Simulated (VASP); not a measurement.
# Al8N in VASP: relaxation of the atoms with PBE

Aim: the relaxation of the atoms of Al8N with PBE.

Everything below comes from runs of VASP 6.6.1. Logs are shortened: lines on timing, memory, paths and dates and some standing lists are left out, and cuts for length are marked.

## (1) The cell of the first run

The cell holds a slab with vacuum, 9 atoms: a = 2.854 Å, b = 2.854 Å, c = 31.975 Å, α = 90.00°, β = 90.00°, γ = 120.00°.

## (2) Relaxation of the atoms, PBE

File INCAR:

```
SYSTEM = Al8N
ALGO = Normal
DIPOL = 0.5 0.5 0.414
EDIFF = 1E-6
EDIFFG = -0.025
ENCUT = 520
GGA = PE
IBRION = 2
IDIPOL = 3
ISIF = 2
ISMEAR = 0
LASPH = .True.
LCHARG = .False.
LDIPOL = .True.
LREAL = .False.
LWAVE = .False.
NELM = 100
NSW = 36
PREC = Accurate
SIGMA = 0.1
```

File KPOINTS:

```
k-points
0
Gamma
  9 9 1
  0 0 0
```

File POSCAR:

```
Al8N
1.0
    2.8535431553      0.0000000000      0.0000000000
   -1.4267715776      2.4712408633      0.0000000000
    0.0000000000      0.0000000000     31.9749291745
Al N
8 1
Selective dynamics
Direct
    0.3333333333      0.6666666667      0.1250980097  F F F
    0.0000000000      0.0000000000      0.1984481219  F F F
    0.6666666667      0.3333333333      0.2717982342  F F F
    0.0000000000      0.0000000000      0.3451483464  F F F
    0.3333333333      0.6666666667      0.4179223923  F F F
    0.0000000000      0.0000000000      0.4916598226  F F F
    0.6666666667      0.3333333333      0.5654146322  F F F
    0.0000000000      0.0000000000      0.6403432221  F F F
    0.0000000000      0.5000000000      0.6742469579  F F T
```

Potentials or basis: VASP PAW PBE potentials, release 64 (Al, N).

Started as:

```
$ cat potpaw_PBE.64/Al/POTCAR potpaw_PBE.64/N/POTCAR > POTCAR
$ mpirun -np 1 vasp_std > vasp.out
```

OUTCAR:

```text
SYSTEM = Al8N
   EDIFF = 1E-6
   EDIFFG = -0.025
   ENCUT = 520
   GGA = PE
   IBRION = 2
   ISIF = 2
   ISMEAR = 0
   LASPH = .True.
   LREAL = .False.
   NELM = 100
   NSW = 36
   PREC = Accurate

 ion  position               nearest neighbor table
   1  0.333  0.667  0.125-   2 2.87   2 2.87   2 2.87
   2  0.000  0.000  0.198-   1 2.87   1 2.87   1 2.87   3 2.87   3 2.87   3 2.87
   3  0.667  0.333  0.272-   4 2.87   4 2.87   4 2.87   2 2.87   2 2.87   2 2.87
   4  0.000  0.000  0.345-   5 2.85   5 2.85   5 2.85   3 2.87   3 2.87   3 2.87
   5  0.333  0.667  0.418-   4 2.85   4 2.85   4 2.85   6 2.88   6 2.88   6 2.88
   6  0.000  0.000  0.492-   5 2.88   5 2.88   5 2.88   7 2.88   7 2.88   7 2.88
   7  0.667  0.333  0.565-   6 2.88   6 2.88   6 2.88   8 2.91   8 2.91   8 2.91
   8  0.000  0.000  0.640-   9 1.79   9 1.79   7 2.91   7 2.91   7 2.91
   9  0.000  0.500  0.674-   8 1.79   8 1.79

  LATTYP: Found a hexagonal cell.
 ALAT       =     2.8535431553
 C/A-ratio  =    11.2053427736

  Lattice vectors:

 A1 = (   2.8535431553,   0.0000000000,   0.0000000000)
 A2 = (  -1.4267715776,   2.4712408633,   0.0000000000)
 A3 = (   0.0000000000,   0.0000000000,  31.9749291745)

Analysis of symmetry for initial positions (statically):
=====================================================================
 Subroutine PRICEL returns:
 Original cell was already a primitive cell.

 Routine SETGRP: Setting up the symmetry group for a
 hexagonal supercell.

 Subroutine GETGRP returns: Found  2 space group operations
 (whereof  2 operations were pure point group operations)
 out of a pool of 24 trial point group operations.

The static configuration has the point symmetry C_1h.

Analysis of symmetry for dynamics (positions and initial velocities):
=====================================================================
 Subroutine PRICEL returns:
 Original cell was already a primitive cell.

 Routine SETGRP: Setting up the symmetry group for a
 hexagonal supercell.

 Subroutine GETGRP returns: Found  2 space group operations
 (whereof  2 operations were pure point group operations)
 out of a pool of 24 trial point group operations.

The dynamic configuration has the point symmetry C_1h.

Analysis of constrained symmetry for selective dynamics:
=====================================================================
 Subroutine PRICEL returns:
 Original cell was already a primitive cell.

 Routine SETGRP: Setting up the symmetry group for a
 hexagonal supercell.
[... 135 lines left out ...]
   IALGO  =     38    algorithm
   IMIX   =      4    mixing-type and parameters
     AMIX     =   0.40;   BMIX     =  1.00
     AMIX_MAG =   1.60;   BMIX_MAG =  1.00
  volume/ion in A,a.u.               =      25.05       169.07
  Fermi-wavevector in a.u.,A,eV,Ry     =   0.826363  1.561601  9.291101  0.682877
  Thomas-Fermi vector in A             =   1.938382
   LORBIT       =      0    0 simple, 1 ext, 2 COOP (PROOUT), +10 PAW based schemes
   GGA     = PE    functional components
   LHFCALC =     F    Hartree Fock is set to
   AEXX    =    0.0000 exact exchange contribution
   IVDW    =     0    specifies the selected vdW correction
   LEPSILON=     F    determine dielectric tensor
   LRPA    =     F    only Hartree local field effects (RPA)
 conjugate gradient relaxation of ions
 non-spin polarized calculation
 Gauss-broadening in eV      SIGMA  =   0.10
  energy-cutoff  :      520.00
  volume of cell :      225.48
 maximum number of plane-waves:      6109
 NGX is ok and might be reduce to    24
   NGX = 11   NGY = 11   NGZ =119

 dipolmoment           0.000000      0.000000     -0.024583 electrons x Angstroem

--------------------------------------- Ionic step        1  -------------------------------------------

 number of electron      28.9999999 magnetization

 Free energy of the ion-electron system (eV)
  ---------------------------------------------------
  ext. energy  EPLUGINS =         0.00000000
  ---------------------------------------------------
  free energy    TOTEN  =       -36.18469444 eV

  energy without entropy =      -36.15820517  energy(sigma->0) =      -36.17144980

------------------------ aborting loop because EDIFF is reached ----------------------------------------

  FORCE on cell =-STRESS in cart. coord.  units (eV):
  Direction    XX          YY          ZZ          XY          YZ          ZX
  --------------------------------------------------------------------------------------
  -------------------------------------------------------------------------------------
  Total        0.6438260      3.6148825     -0.4416313     -2.5730104      0.1115306      0.1931766
  in kB        4.5747774     25.6859510     -3.1380605    -18.2828126      0.7924928      1.3726378
  external PRESSURE =       9.0408893 kB  Pullay stress =       0.0000000 kB
[... 116 lines left out ...]
--------------------------------------- Ionic step        4  -------------------------------------------

 number of electron      28.9999999 magnetization

 dipolmoment           0.000000      0.000000      0.150633 electrons x Angstroem

 Free energy of the ion-electron system (eV)
  ---------------------------------------------------
  ext. energy  EPLUGINS =         0.00000000
  ---------------------------------------------------
  free energy    TOTEN  =       -36.27837380 eV

  energy without entropy =      -36.25761324  energy(sigma->0) =      -36.26799352

 E-fermi :   2.3007     XC(G=0):  -6.7916

 val. band max:        2.2899853014   @ k =  -0.2222  -0.4444   0.0000
 cond. band min:       2.3867917372   @ k =   0.3333   0.2222   0.0000
 fundamental gap:      0.0968064358
 Fermi energy:         2.3007263797

 k-point     1 :       0.0000    0.0000    0.0000
  band No.  band energies     occupation
      1     -12.5651      2.00000
      2      -8.7395      2.00000
      3      -8.3762      2.00000
      4      -7.8483      2.00000
      5      -7.0614      2.00000
      6      -6.1289      2.00000
[... 505 lines left out ...]
      6      -1.5238      2.00000
[... 11 lines left out ...]
     18       2.4307      0.06614
     19       2.8676      0.00000

 [... further k-points ...]

------------------------ aborting loop because EDIFF is reached ----------------------------------------

 vacuum level on the upper side and lower side of the slab       (xc-potential included)         1.844        -1.926

  FORCE on cell =-STRESS in cart. coord.  units (eV):
  Direction    XX          YY          ZZ          XY          YZ          ZX
  --------------------------------------------------------------------------------------
  -------------------------------------------------------------------------------------
  Total        1.5519750      6.3791363      1.5161656     -4.1804443      0.0686548      0.1189137
  in kB       11.0277318     45.3276652     10.7732843    -29.7046137      0.4878346      0.8449543
  external PRESSURE =      22.3762271 kB  Pullay stress =       0.0000000 kB
[... 24 lines left out ...]
  FREE ENERGIE OF THE ION-ELECTRON SYSTEM (eV)
  ---------------------------------------------------
  free  energy   TOTEN  =       -36.2783738019 eV

  energy  without entropy=      -36.2576132439  energy(sigma->0) =      -36.26799352

 reached required accuracy - stopping structural energy minimisation

 vacuum level on the upper side and lower side of the slab        10.243         6.404
```

OSZICAR:

```text
N       E                     dE             d eps       ncg     rms          rms(c)
DAV:   1     0.107807665277E+03    0.10781E+03   -0.10342E+04   950   0.116E+03
DAV:   2    -0.232974732955E+02   -0.13111E+03   -0.12652E+03  1300   0.190E+02
[... 101 lines left out ...]
DAV:   4    -0.362785143804E+02    0.28710E-02   -0.29414E-02  1256   0.722E-01    0.604E-02
DAV:   5    -0.362785470249E+02   -0.32644E-04   -0.35799E-03  1261   0.252E-01    0.753E-02
DAV:   6    -0.362783927316E+02    0.15429E-03   -0.56960E-04  1249   0.109E-01    0.308E-02
DAV:   7    -0.362783719981E+02    0.20733E-04   -0.87575E-05  1313   0.470E-02    0.768E-03
DAV:   8    -0.362783746907E+02   -0.26926E-05   -0.23009E-05  1292   0.264E-02    0.103E-02
DAV:   9    -0.362783738019E+02    0.88875E-06   -0.48264E-06   870   0.123E-02
   4 F= -.36278374E+02 E0= -.36267994E+02  d E =-.936794E-01
```

Wall time 32 min (1 thread of Intel Xeon 8259CL, shared host); peak memory 0.43 GiB.

Results:

| Item | Value |
| --- | --- |
| Free energy | -36.2784 eV |
| Energy gained by relaxing | 10.4 meV/atom |
| Ionic steps | 4 |

The path:
```
step  energy change (eV)  largest force on free atoms (eV/Å)  pressure (GPa)
   1              0.0000                              1.3659            0.90
   2             -0.0697                              0.7228            1.54
   3             -0.0936                              0.0506            2.18
   4             -0.0937                              0.0049            2.24
```

Final structure:
```cif
data_structure
_symmetry_space_group_name_H-M 'P 1'
_symmetry_Int_Tables_number 1
_cell_length_a 2.8535
_cell_length_b 2.8535
_cell_length_c 31.9749
_cell_angle_alpha 90.000
_cell_angle_beta 90.000
_cell_angle_gamma 120.000
_cell_volume 225.48
loop_
_atom_site_label
_atom_site_type_symbol
_atom_site_fract_x
_atom_site_fract_y
_atom_site_fract_z
_atom_site_occupancy
Al1 Al 0.33333 0.66667 0.12510 1
Al2 Al 0.00000 0.00000 0.19845 1
Al3 Al 0.66667 0.33333 0.27180 1
Al4 Al 0.00000 0.00000 0.34515 1
Al5 Al 0.33333 0.66667 0.41792 1
Al6 Al 0.00000 0.00000 0.49166 1
Al7 Al 0.66667 0.33333 0.56541 1
Al8 Al 0.00000 0.00000 0.64034 1
N1 N 0.00000 0.50000 0.67017 1
```

Caveat: the highest band isn't always empty, so the run may have too few bands.

A second look at the settings:

There is a warning in the output of the VASP run above:

```
Your highest band is occupied at some k-points! Unless you are
performing a calculation for an insulator or semiconductor, without
unoccupied bands, you have included TOO FEW BANDS!! Please increase
the parameter NBANDS in file INCAR to ensure that the highest band
is unoccupied at all k-points. It is always recommended to include
a few unoccupied bands to accelerate the convergence of
molecular-dynamics runs (even for insulators or semiconductors),
since the presence of unoccupied bands improves wavefunction
prediction and helps to suppress 'band-crossings'.
```

With 19 bands the highest one wasn't always empty. A run without an empty band can't tell whether further states should be occupied, and if they should, its results are off.

The run was repeated with this line in the INCAR, and nothing else changed:

```
NBANDS = 27
```

The warning no longer appears.

|  | first run | second run |
| --- | --- | --- |
| energy per atom, σ → 0 (eV) | -4.0298 | -4.0298 |
| pressure (GPa) | 2.24 | 2.22 |

Here the values hardly move, which could only be known by checking.

Both runs used VASP 6.6.1, the later one in a build with local bug fixes. The second took 13 min on one core of an Intel Xeon 6975P-C, on a shared host.
